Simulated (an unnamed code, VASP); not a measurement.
**TiS2 in two plane-wave programs**

One calculation is typed for both programs; each brings its own data sets. How far apart do they land? The cell is taken from a series of runs on this material, whose earlier steps may have relaxed, scaled, displaced or heated it; both programs get it as it stands.

Method: plane waves, with VASP 6.6.1 beside it; LDA, in the unnamed code.

### 1. The structure

The cell holds 3 atoms: 1 Ti and 2 S. Its edges and angles: a = 3.220 Å, b = 3.220 Å, c = 29.504 Å, α = 90.0°, β = 90.0°, γ = 120.0°. Vacuum lies along c.

### 2. The unnamed code: zone-centre phonons, LDA, pair 1

The unnamed code runs on its PAW soft_1 files.

Second derivatives magnify differences that forces hide, and they need a tight electronic threshold.

The input, input.yaml:

```yaml
crystal:
  lattice:
    - [3.2204966814, 0.0, 0.0]
    - [-1.6102483407, 2.7890319389, 0.0]
    - [0.0, 0.0, 29.504]
  atoms:
    - { symbol: Ti, position: [0.0, 0.0, 0.3389370933] }
    - { symbol: S, position: [0.3333333333, 0.6666666667, 0.3884595257] }
    - { symbol: S, position: [0.6666666667, 0.3333333333, 0.2894146609] }
  periodic: [true, true, false]
kpoints:
  mp_grid: { grid: [15, 15, 1] }
hamiltonian:
  xc: lda
  pseudopotentials: { kind: paw, paw: { folder: soft_1 }, xc_functional: pbe }
scf:
  occupations: { method: methfessel_paxton, width: 0.2 }
output:
  eigenvalues: true
phonons:
  method: dfpt
```

On the command line:

```bash
$ dft run input.yaml --threads 4 --pin off --max-ram 16384MiB --backend cpu --events-out ev --progress --plain --runs-dir out
```

Numbers of over 12 decimals in the logs are rounded to 6 here.

Output:

```text
Warning: crystal.symmetry: narrowed to the stabiliser of the run's FFT grids — unitary ops 12 → 6. A phonons.method: dfpt run fills in the rows of the dynamical matrix that it does not solve by its symmetry operations, which is exact only for operations that map its FFT grids onto themselves: filled in by any other, the frequencies could depend on the order in which like atoms are typed, or, by more than the grids' own error, on where the crystal sits among the grids' points. Excluded: 6 operations. The run can therefore solve more perturbations, solve them on more k-points, or both, and cost more. [rest of the remark cut]
Engine: dft, aarch64-unknown-linux-gnu
Pseudopotentials: kind: paw
Pseudopotential: Ti, paw, valence charge 12, recommended cutoff 420 eV (normal), soft_1/Ti.paw
Pseudopotential: S, paw, valence charge 6, recommended cutoff 420 eV (normal), soft_1/S.paw
Functional definition: SPW92
  exchange = slater_x
  correlation = pw_c
Crystal: 3 atoms, lattice volume = 265.007 Å³
Basis set: ecut = 420 eV, 5259 PW (Γ), exchange–correlation on 48×48×400 points (8 copies of the dense FFT grid, shifted against one another)
Bands: 16, of which v1, the nominal top of the filled ones, is band 12 counted from 1 (11 counted from 0)
Symmetry: 12 space group operations
k-points: 64 of 225 (irreducible under 2 space group operations, time reversal used)
Non-local potential: Ti, projectors of the file, l = 0: 3, l = 1: 2, l = 2: 3, l = 3: 1
Non-local potential: S, projectors of the file, l = 0: 2, l = 1: 2, l = 2: 1
PAW form: soft (Blöchl's): semilocal exchange-correlation on the pseudo side does not see the compensation charge
PAW frozen core: Ti, regenerated for the run's functional, and the local potential with it (the file was generated under x = pbe(κ = 0.804, μ = 0.219515), c = pbe(β = 0.066725))
PAW frozen core: S, regenerated for the run's functional, and the local potential with it (the file was generated under x = pbe(κ = 0.804, μ = 0.219515), c = pbe(β = 0.066725))
PAW one-centre angular grid: Ti, 590 points (default); XC on 64 Gauss nodes
PAW one-centre angular grid: S, 110 points (default); XC on 64 Gauss nodes
Initial density: superposition of atomic densities (neutral atoms: chi_scale 0, normalization atom)
Initial wavefunctions: pseudopotential atomic-orbital guess
Functional: x = slater, c = lda
SCF iter   1: F=—  HF=-4194.166806 eV  |F-HF|=—  |Δ(HF+E_count)|=         —  Δρ=2.79e-2  dr2=2.83e0  ethr=3.10e-3  ⟨swp⟩=16.2  Hψ=10773  notcnv=0
preconditioner: auto → LDOS  [insulator: Δε(μ)=0.259 eV  Ē_g=7.930 eV  σ=0.200 eV  W_gap=0.74  n_scr=16 (ndim 8)  ℏωp=9.1 eV  f_vac=0.759  D(μ)=0.34/eV (n_scr^D=4)  ε∞_Penn≈2.3  β→1.0]
SCF iter   2: F=—  HF=-4195.121505 eV  |F-HF|=—  |Δ(HF+E_count)|=   9.55e-1  S|Δr|=    0.00e0  Δρ=4.32e-2  dr2=6.53e0  ethr=3.10e-3  ⟨swp⟩=5.2  Hψ=3751  notcnv=0  recentre
SCF iter   3: F=—  HF=-4193.295895 eV  |F-HF|=—  |Δ(HF+E_count)|=    1.83e0  S|Δr|=    0.00e0  Δρ=7.79e-3  dr2=2.17e-1  ethr=3.10e-3  ⟨swp⟩=5.1  Hψ=3633  notcnv=0
SCF iter   4: F=—  HF=-4193.261841 eV  |F-HF|=—  |Δ(HF+E_count)|=   3.41e-2  S|Δr|=    0.00e0  Δρ=1.81e-3  dr2=1.50e-2  ethr=9.05e-4  ⟨swp⟩=2.3  Hψ=1884  notcnv=0
SCF iter   5: F=—  HF=-4193.259665 eV  |F-HF|=—  |Δ(HF+E_count)|=   2.18e-3  S|Δr|=    0.00e0  Δρ=6.69e-4  dr2=1.03e-3  ethr=6.27e-5  ⟨swp⟩=3.1  Hψ=2131  notcnv=0
SCF iter   6: F=—  HF=-4193.259480 eV  |F-HF|=—  |Δ(HF+E_count)|=   1.85e-4  S|Δr|=    0.00e0  Δρ=1.29e-4  dr2=2.17e-5  ethr=4.31e-6  ⟨swp⟩=3.3  Hψ=2147  notcnv=0
SCF iter   7: F=—  HF=-4193.259483 eV  |F-HF|=—  |Δ(HF+E_count)|=   2.45e-6  S|Δr|=    0.00e0  Δρ=1.73e-5  dr2=1.48e-6  ethr=9.06e-8  ⟨swp⟩=3.2  Hψ=2235  notcnv=0
SCF iter   8: F=—  HF=-4193.259394 eV  |F-HF|=—  |Δ(HF+E_count)|=   8.90e-5  S|Δr|=    0.00e0  Δρ=4.56e-6  dr2=5.34e-8  ethr=6.15e-9  ⟨swp⟩=3.2  Hψ=2039  notcnv=0
SCF iter   9: F=—  HF=-4193.259394 eV  |F-HF|=—  |Δ(HF+E_count)|=   4.24e-8  S|Δr|=    0.00e0  Δρ=8.72e-7  dr2=1.46e-9  ethr=2.22e-10  ⟨swp⟩=3.8  Hψ=2537  notcnv=0
SCF iter  10: F=—  HF=-4193.259394 eV  |F-HF|=—  |Δ(HF+E_count)|=   1.43e-8  S|Δr|=    0.00e0  Δρ=1.07e-7  dr2=2.72e-11  ethr=6.07e-12  ⟨swp⟩=3.6  Hψ=2431  notcnv=0
SCF iter  11: F=-4193.259394 eV  HF=-4193.259394 eV  |F-HF|=7.28e-12  |Δ(HF+E_count)|=  1.09e-10  S|Δr|=    0.00e0  Δρ=2.13e-8  dr2=1.81e-12  ethr=1.00e-12  ⟨swp⟩=14.5  Hψ=8716  notcnv=0
SCF 1 converged in 11 iterations: F = -4193.259394 eV  dr2 = 1.81e-12
  greatest PAW one-centre occupation: 0.998 electrons in one spin orbital (limit 2), on the Ti atom at site 0 (counted from 0), in its partial waves of l = 0
DFPT response loops at Γ: preconditioner auto → none (partly filled bands, converged f_vac=0.768); β = 0.50; Broyden in place of MSR1
SCF converged after 11 iterations
Stability not checked: this state was not tested for a lower state beside it, because cold or Methfessel-Paxton smearing, or corrected tetrahedra, fill the levels in a way that the test cannot read (fill_not_monotonic; see scf.lower_state_search)
Free energy (F): -4193.259394 eV
Harris-Foulkes:  -4193.259394 eV  (|F-HF|=7.28e-12)
Internal energy: -4193.260660 eV  (E = F + TS)
E sigma→0 (E₀):  -4193.259710 eV
Entropy (-TS):   0.001266 eV (0.422 meV/atom)
Fermi energy:    -5.885552 eV
Step filling:    the computed levels leave a gap of 0.0000 eV = 0.0 smearing widths at the electron count; against every level under it full and every level over it empty, smearing changes F+E_penalty+E_count by +0.026 meV and its σ→0 estimate by -0.291 meV
--- Per-component energies (eV) ---
  E_band       = -537.996174
  E_kinetic    = 495.173323
  E_local      = -36342.577875  (includes V_loc(G=0)·N_el)
  E_nonlocal   = 135.607048
  E_hartree    = 17840.455169
  E_xc         = -293.063448
  E_vxc        = -312.897902  (∫ρ·V_xc dr)
  E_paw        = -2147.057981  (= ΣΔE_a)
  E_vpaw       = -194.210906  (= ΣTr[D̂ρ^β])
  E_aug_tail   = -0.000079  (compensation charges beyond the density's cutoff)
  E_ewald      = 16117.570837
  E_core_change = 0.632346  (= ΣΔE_core)
  E_smearing   = 0.001266  (= −TS)
  E_closure    = 0.000000  (closes the sum)
  Σ components = -4193.259394   (vs F -4193.259394, Δ=0.00e0)
--- Band table (eV; the first three rows and the last of 64) ---
  k-point 0: bands = [... 8 lower, -8.3076, -7.6678, -5.2981, -5.2981, -5.1602, -5.1602, -4.9106, -1.7284]
  k-point 1: bands = [... 8 lower, -8.2869, -7.4080, -5.9896, -5.7509, -5.0432, -4.7229, -4.6320, -1.9679]
  k-point 2: bands = [... 8 lower, -8.2381, -7.1420, -6.9523, -6.2193, -5.1331, -4.3066, -4.3051, -2.3995]
  k-point 63: bands = [... 8 lower, -8.9639, -8.7820, -8.5434, -7.6689, -4.7124, -4.1916, -3.4518, -2.7455]
--- Phonons (Γ-DFPT): 6 representative perturbations + reference, on 64 of 225 k-points (Σ response iterations 33) ---
  ASR residual: 3.572e-5 → 0.000e0 eV/Å²; symmetrization residual: 1.684e-5 eV/Å²
  The last average, over the group as it would stand without the narrowing to the FFT grids, took up to 6.108e-6 eV/Å² of the zone centre's force constants
  ASR residual per site (eV/Å²): 1.75e-5 2.28e-5 3.57e-5
  Γ frequencies (cm⁻¹): 0.00 0.00 0.00 178.66 178.66 244.02 244.02 343.83 410.87
  non-analytic LO–TO correction: not included (Born effective charges unavailable; polar crystals: no LO–TO splitting at Γ)
```

Elapsed: 65 s, on 4 threads of Arm Neoverse V1, shared host; peak memory 1.2 GiB.

The column dr2 measures how far the density is from self-consistency, as an energy; F and HF (Harris–Foulkes) agree once it is small.

[end of part 1 of 3]

[Lines on the potential files, build, host, timing and source positions are cut from VASP's logs without a mark.]

[Logs are printed without paths, hosts, clocks, repeated set-up lines and the standing remarks that a program may print on its own settings, such as how far it seeks lower states.]

[Hosts, paths, dates, database ids (printed as entryN), source tags and the programs' standing remarks are cut or masked in the printed files.]

[VASP runs that did not converge can be left out without a line of their own.]
